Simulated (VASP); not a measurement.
# Al5C (F-43m) in VASP: a series of runs

Runs on Al5C. Level: PBE. Tasks: single point, relaxation of cell and atoms.

All numbers are computed with VASP 6.6.1; they aren't measurements. Logs are shortened: lines on timing, memory, paths and dates and some standing lists are left out, and cuts for length are marked.

## 1. The cell of the first run

It takes space group F-43m (No. 216, cubic). Conventional cell: a = 7.319 Å, b = 7.319 Å, c = 7.319 Å, α = 90.00°, β = 90.00°, γ = 90.00°. Al (site symmetry -43m) has 12 Al at 3.03 Å and 4 C at 3.17 Å as nearest neighbours. Al (site symmetry 3m) has 6 Al at 2.59 Å as nearest neighbours. Around C (site symmetry -43m) lie 16 Al at 3.03 to 3.17 Å.

The cell was built by a generator and needn't be a form met in nature.

## 2. Single point, PBE (species swapped into the HoCu5 type (F-43m, No. 216))

Input file INCAR:

```
PREC = Accurate
ENCUT = 520
EDIFF = 1E-6
ISMEAR = 0
SIGMA = 0.1
LREAL = F
LASPH = T
NELM = 100
ALGO = Normal
ISIF = 2
LWAVE = F
LCHARG = F
GGA = PE
NBANDS = 18
```

Input file KPOINTS:

```
regular mesh
0
Gamma
  10 10 10
```

Input file POSCAR:

```
Al5C
1.0
    0.0000000000      3.6595166962      3.6595166962
    3.6595166962      0.0000000000      3.6595166962
    3.6595166962      3.6595166962      0.0000000000
Al C
5 1
Direct
    0.7500000000      0.7500000000      0.7500000000
    0.3750914582      0.3750914582      0.8747256255
    0.3750914582      0.8747256255      0.3750914582
    0.8747256255      0.3750914582      0.3750914582
    0.3750914582      0.3750914582      0.3750914582
    0.0000000000      0.0000000000      0.0000000000
```

Potentials or basis: VASP PAW PBE potentials, release 64 (Al, C).

On the command line:

```console
$ cat potpaw_PBE.64/Al/POTCAR potpaw_PBE.64/C/POTCAR > POTCAR
$ mpirun -np 1 vasp_std > vasp.out
```

OUTCAR:

```text
PREC = Accurate
   ENCUT = 520
   EDIFF = 1E-6
   ISMEAR = 0
   LREAL = F
   LASPH = T
   NELM = 100
   ISIF = 2
   GGA = PE

 ion  position               nearest neighbor table
   1  0.750  0.750  0.750-   2 3.03   3 3.03   4 3.03   5 3.03   5 3.03   5 3.03   2 3.03   2 3.03
                             4 3.03   3 3.03   3 3.03   4 3.03
   2  0.375  0.375  0.875-   3 2.59   4 2.59   5 2.59   5 2.59   3 2.59   4 2.59   1 3.03   1 3.03
                             1 3.03
   3  0.375  0.875  0.375-   2 2.59   4 2.59   5 2.59   2 2.59   5 2.59   4 2.59   1 3.03   1 3.03
                             1 3.03
   4  0.875  0.375  0.375-   2 2.59   3 2.59   5 2.59   5 2.59   2 2.59   3 2.59   1 3.03   1 3.03
                             1 3.03
   5  0.375  0.375  0.375-   2 2.59   3 2.59   4 2.59   2 2.59   3 2.59   4 2.59   1 3.03   1 3.03
                             1 3.03
   6  0.000  0.000  0.000-

  LATTYP: Found a face centered cubic cell.
 ALAT       =     7.3190333924

  Lattice vectors:

 A1 = (   0.0000000000,   3.6595166962,   3.6595166962)
 A2 = (   3.6595166962,   0.0000000000,   3.6595166962)
 A3 = (   3.6595166962,   3.6595166962,   0.0000000000)

Analysis of symmetry for initial positions (statically):
=====================================================================
 Subroutine PRICEL returns:
 Original cell was already a primitive cell.

 Routine SETGRP: Setting up the symmetry group for a
 face centered cubic supercell.

 Subroutine GETGRP returns: Found 24 space group operations
 (whereof 24 operations were pure point group operations)
 out of a pool of 48 trial point group operations.

The static configuration has the point symmetry T_d .

Analysis of symmetry for dynamics (positions and initial velocities):
=====================================================================
 Subroutine PRICEL returns:
 Original cell was already a primitive cell.

 Routine SETGRP: Setting up the symmetry group for a
 face centered cubic supercell.

 Subroutine GETGRP returns: Found 24 space group operations
 (whereof 24 operations were pure point group operations)
 out of a pool of 48 trial point group operations.

The dynamic configuration has the point symmetry T_d .

 Subroutine INISYM returns: Found 24 space group operations
 (whereof 24 operations are pure point group operations),
 and found     1 'primitive' translations

----------------------------------------------------------------------------------------

                                     Primitive cell

  volume of cell :      98.0170

  direct lattice vectors                    reciprocal lattice vectors
     0.000000000  3.659516696  3.659516696    -0.136630064  0.136630064  0.136630064
[... 98 lines left out ...]
   IBRION =     -1    ionic relax: 0-MD 1-quasi-New 2-CG
   NFREE  =      0    steps in history (QN), initial steepest desc. (CG)
   ISIF   =      2    stress and relaxation
   ISYM   =      2    0-nonsym 1-usesym 2-fastsym
   POTIM  = 0.5000    time-step for ionic-motion
   TEBEG  =    0.0;   TEEND  =   0.0 temperature during run
   PSTRESS=    0.0 pullay stress
   NELECT =      19.0000    total number of electrons
   NUPDOWN=      -1.0000    fix difference up-down
   EMIN   =  10.00;   EMAX   =-10.00  energy-range for DOS
   EFERMI =   0.00;   METHOD = LEGACY
   ISMEAR =     0;   SIGMA  =   0.10  broadening in eV -4-tet -1-fermi 0-gaus
   EFERMI_NEDOS =   21; number of points for ismear=-14 and -15
   IALGO  =     38    algorithm
   IMIX   =      4    mixing-type and parameters
     AMIX     =   0.40;   BMIX     =  1.00
     AMIX_MAG =   1.60;   BMIX_MAG =  1.00
  volume/ion in A,a.u.               =      16.34       110.24
  Fermi-wavevector in a.u.,A,eV,Ry     =   0.947456  1.790432 12.213576  0.897673
  Thomas-Fermi vector in A             =   2.075551
   LORBIT       =      0    0 simple, 1 ext, 2 COOP (PROOUT), +10 PAW based schemes
   GGA     = PE    functional components
   LHFCALC =     F    Hartree Fock is set to
   AEXX    =    0.0000 exact exchange contribution
   IVDW    =     0    specifies the selected vdW correction
   LEPSILON=     F    determine dielectric tensor
   LRPA    =     F    only Hartree local field effects (RPA)
 non-spin polarized calculation
 Gauss-broadening in eV      SIGMA  =   0.10
  energy-cutoff  :      520.00
  volume of cell :       98.02
 maximum number of plane-waves:      2685
   NGX = 19   NGY = 19   NGZ = 19

 number of electron      19.0000000 magnetization

 Free energy of the ion-electron system (eV)
  ---------------------------------------------------
  entropy T*S    EENTRO =        -0.01915923
  ext. energy  EPLUGINS =         0.00000000
  ---------------------------------------------------
  free energy    TOTEN  =       -21.57130990 eV

  energy without entropy =      -21.55215066  energy(sigma->0) =      -21.56173028

 E-fermi :   6.8087     XC(G=0): -10.0296

 val. band max:        6.7977243783   @ k =  -0.4000   0.3000   0.1000
 cond. band min:       6.8237440018   @ k =  -0.3000   0.3000   0.1000
 fundamental gap:      0.0260196234
 Fermi energy:         6.8087004507

 k-point     1 :       0.0000    0.0000    0.0000
  band No.  band energies     occupation
      1      -4.6269      2.00000
      2      -0.5684      2.00000
      3       2.3002      2.00000
      4       3.6947      2.00000
      5       3.6947      2.00000
      6       3.6947      2.00000
[... 481 lines left out ...]
      5       1.8209      2.00000
      6       2.4767      2.00000
[... 10 lines left out ...]
     17      10.9870      0.00000
     18      11.8489      0.00000

 [... further k-points ...]
[... 5 lines left out ...]
  --------------------------------------------------------------------------------------
  -------------------------------------------------------------------------------------
  Total        0.0046288      0.0046288      0.0046288      0.0000000      0.0000000     -0.0000000
  in kB        0.0756618      0.0756618      0.0756618      0.0000000      0.0000000     -0.0000000
  external PRESSURE =       0.0756618 kB  Pullay stress =       0.0000000 kB

 VOLUME and BASIS-vectors are now :
 -----------------------------------------------------------------------------
  energy-cutoff  :      520.00
  volume of cell :       98.02
      direct lattice vectors                 reciprocal lattice vectors
     0.000000000  3.659516696  3.659516696    -0.136630064  0.136630064  0.136630064
     3.659516696  0.000000000  3.659516696     0.136630064 -0.136630064  0.136630064
     3.659516696  3.659516696  0.000000000     0.136630064  0.136630064 -0.136630064

 POSITION                                       TOTAL-FORCE (eV/Angst)
 -----------------------------------------------------------------------------------
      5.48928      5.48928      5.48928        -0.000000     -0.000000      0.000000
      4.57373      4.57373      2.74531         0.000882      0.000882     -0.000882
      4.57373      2.74531      4.57373         0.000882     -0.000882      0.000882
      2.74531      4.57373      4.57373        -0.000882      0.000882      0.000882
      2.74531      2.74531      2.74531        -0.000882     -0.000882     -0.000882
      0.00000      0.00000      0.00000        -0.000000     -0.000000      0.000000
 -----------------------------------------------------------------------------------
    total drift:                                0.000000      0.000000      0.000000

  FREE ENERGIE OF THE ION-ELECTRON SYSTEM (eV)
  ---------------------------------------------------
  free  energy   TOTEN  =       -21.5713098976 eV

  energy  without entropy=      -21.5521506627  energy(sigma->0) =      -21.56173028
```

OSZICAR:

```text
N       E                     dE             d eps       ncg     rms          rms(c)
DAV:   1     0.184072424474E+02    0.18407E+02   -0.67111E+03  1692   0.838E+02
DAV:   2    -0.199318306135E+02   -0.38339E+02   -0.36641E+02  2178   0.110E+02
DAV:   3    -0.219090262519E+02   -0.19772E+01   -0.19104E+01  2194   0.207E+01
DAV:   4    -0.219399042133E+02   -0.30878E-01   -0.30731E-01  2000   0.288E+00
DAV:   5    -0.219402540998E+02   -0.34989E-03   -0.34984E-03  2162   0.359E-01    0.355E+00
DAV:   6    -0.216667287099E+02    0.27353E+00   -0.48834E-01  2028   0.281E+00    0.211E+00
DAV:   7    -0.216119734892E+02    0.54755E-01   -0.32732E-01  2274   0.224E+00    0.133E+00
DAV:   8    -0.215744694578E+02    0.37504E-01   -0.10336E-01  2170   0.139E+00    0.350E-01
DAV:   9    -0.215715924452E+02    0.28770E-02   -0.14227E-02  1792   0.613E-01    0.152E-01
DAV:  10    -0.215713295402E+02    0.26291E-03   -0.81785E-04  2146   0.139E-01    0.620E-02
DAV:  11    -0.215713077355E+02    0.21805E-04   -0.14402E-04  1854   0.615E-02    0.244E-02
DAV:  12    -0.215713099597E+02   -0.22243E-05   -0.77626E-06  2014   0.154E-02    0.805E-03
DAV:  13    -0.215713098976E+02    0.62137E-07   -0.11864E-06   980   0.542E-03
   1 F= -.21571310E+02 E0= -.21561730E+02  d E =-.191592E-01
```

Run time: 3.6 min. Hardware: 1 thread of AMD EPYC, shared host; peak memory 0.22 GiB.

Results:

```yaml
Free_energy: -21.5713 eV
Pressure: 0.0 GPa
Band_gap_on_the_k_mesh: none (metal or under the smearing width)
```

## 3. Relaxation of cell and atoms, PBE (species swapped into the HoCu5 type (F-43m, No. 216))

Input file INCAR:

```
ALGO = Normal
EDIFF = 1E-6
EDIFFG = -0.01
ENCUT = 600
GGA = PE
IBRION = 2
ISIF = 3
ISMEAR = 0
LASPH = True
LCHARG = False
LREAL = False
LWAVE = False
NELM = 100
NSW = 100
PREC = Accurate
SIGMA = 0.1
```

Input file KPOINTS:

```
k-points
0
Gamma
  10 10 10
```

Input file POSCAR:

```
Al5C
1.0
    0.0000000000      3.6368341936      3.6368341936
    3.6368341936      0.0000000000      3.6368341936
    3.6368341936      3.6368341936      0.0000000000
Al C
5 1
Direct
    0.7500000000      0.7500000000      0.7500000000
    0.3753674535      0.3753674535      0.8738976395
    0.3753674535      0.8738976395      0.3753674535
    0.8738976395      0.3753674535      0.3753674535
    0.3753674535      0.3753674535      0.3753674535
    0.0000000000      0.0000000000      0.0000000000
```

Potentials or basis: VASP PAW PBE potentials, release 64 (Al, C).

On the command line:

```console
$ cat potpaw_PBE.64/Al/POTCAR potpaw_PBE.64/C/POTCAR > POTCAR
$ mpirun -np 1 vasp_std > vasp.out
```

Run time: 8.8 min. Hardware: 1 thread of AMD EPYC, shared host; peak memory 0.26 GiB.

The run converged. Its results:

| Quantity | Value |
| --- | --- |
| Free energy | -21.5714 eV |
| Relaxed volume | 16.33 Å³/atom |
| Relaxed cell | a = 5.175 Å, b = 5.175 Å, c = 5.175 Å, α = 60.00°, β = 60.00°, γ = 60.00° |
| Space group after relaxing (to 0.05 Å) | F-43m (No. 216) |
| Energy gained by relaxing | 1.4 meV/atom |
| Ionic steps | 5 |
| Pressure after relaxing | 0.0 GPa |

Step by step:
```tsv
step	energy change (eV)	largest force (eV/Å)	pressure (GPa)	volume (Å³)
1	0.0000	0.1111	1.37	96.21
2	-0.0081	0.0541	-0.08	98.13
3	-0.0082	0.0371	0.07	97.92
4	-0.0083	0.0124	-0.02	98.04
5	-0.0083	0.0003	0.00	98.01
```

Final structure:
```yaml
crystal:
  lattice:
    - [0.00000, 3.65942, 3.65942]
    - [3.65942, 0.00000, 3.65942]
    - [3.65942, 3.65942, 0.00000]
  atoms:
    - { symbol: Al, position: [0.75000, 0.75000, 0.75000] }
    - { symbol: Al, position: [0.37509, 0.37509, 0.87473] }
    - { symbol: Al, position: [0.37509, 0.87473, 0.37509] }
    - { symbol: Al, position: [0.87473, 0.37509, 0.37509] }
    - { symbol: Al, position: [0.37509, 0.37509, 0.37509] }
    - { symbol: C, position: [0.00000, 0.00000, 0.00000] }
```

Levels at points of the mesh, in eV from the Fermi level:
```tsv
k point	band 5	band 6	band 7	band 8	band 9	band 10	band 11	band 12	band 13
(0.00, 0.00, 0.00)	-3.11	-3.11	-2.28	-2.28	-2.28	-1.84	-0.67	-0.67	-0.67
(0.50, 0.00, 0.00)	-3.44	-3.44	-3.30	-3.30	-0.46	0.52	0.90	0.90	2.09
(0.50, 0.50, 0.00)	-5.27	-5.27	-0.93	0.33	0.46	0.46	2.25	2.38	2.48
```

Caveat: the bands computed are all filled at some k points, so no gap is given.

(Part 1 of 2 ends here.)

The «fundamental gap» in VASP's log is the distance between the sampled levels on either side of the Fermi energy, which even a metal has on a finite mesh.

Checking the settings:

The output of one of the VASP runs behind these results (Al5C, PBE, 10×10×10 mesh) holds a warning:

```
Your highest band is occupied at some k-points! Unless you are
performing a calculation for an insulator or semiconductor, without
unoccupied bands, you have included TOO FEW BANDS!! Please increase
the parameter NBANDS in file INCAR to ensure that the highest band
is unoccupied at all k-points. It is always recommended to include
a few unoccupied bands to accelerate the convergence of
molecular-dynamics runs (even for insulators or semiconductors),
since the presence of unoccupied bands improves wavefunction
prediction and helps to suppress 'band-crossings'.
```

With 13 bands the highest one wasn't always empty. A run without an empty band can't tell whether further states should be occupied, and if they should, its results are off.

The run was repeated with this line in the INCAR, and nothing else changed:

```
NBANDS = 19
```

The warning no longer appears.

|  | first run | second run |
| --- | --- | --- |
| energy per atom, σ → 0 (eV) | -3.5936 | -3.5936 |
| relaxed volume per atom (Å³) | 16.33 | 16.34 |
| relaxed length of the first cell vector (Å) | 5.175 | 5.175 |

Here the values hardly move, which could only be known by checking.

Both runs used VASP 6.6.1, the later one in a build with local bug fixes. The second took 203 s on one core of an Intel Xeon Platinum 8259CL, on a shared host.
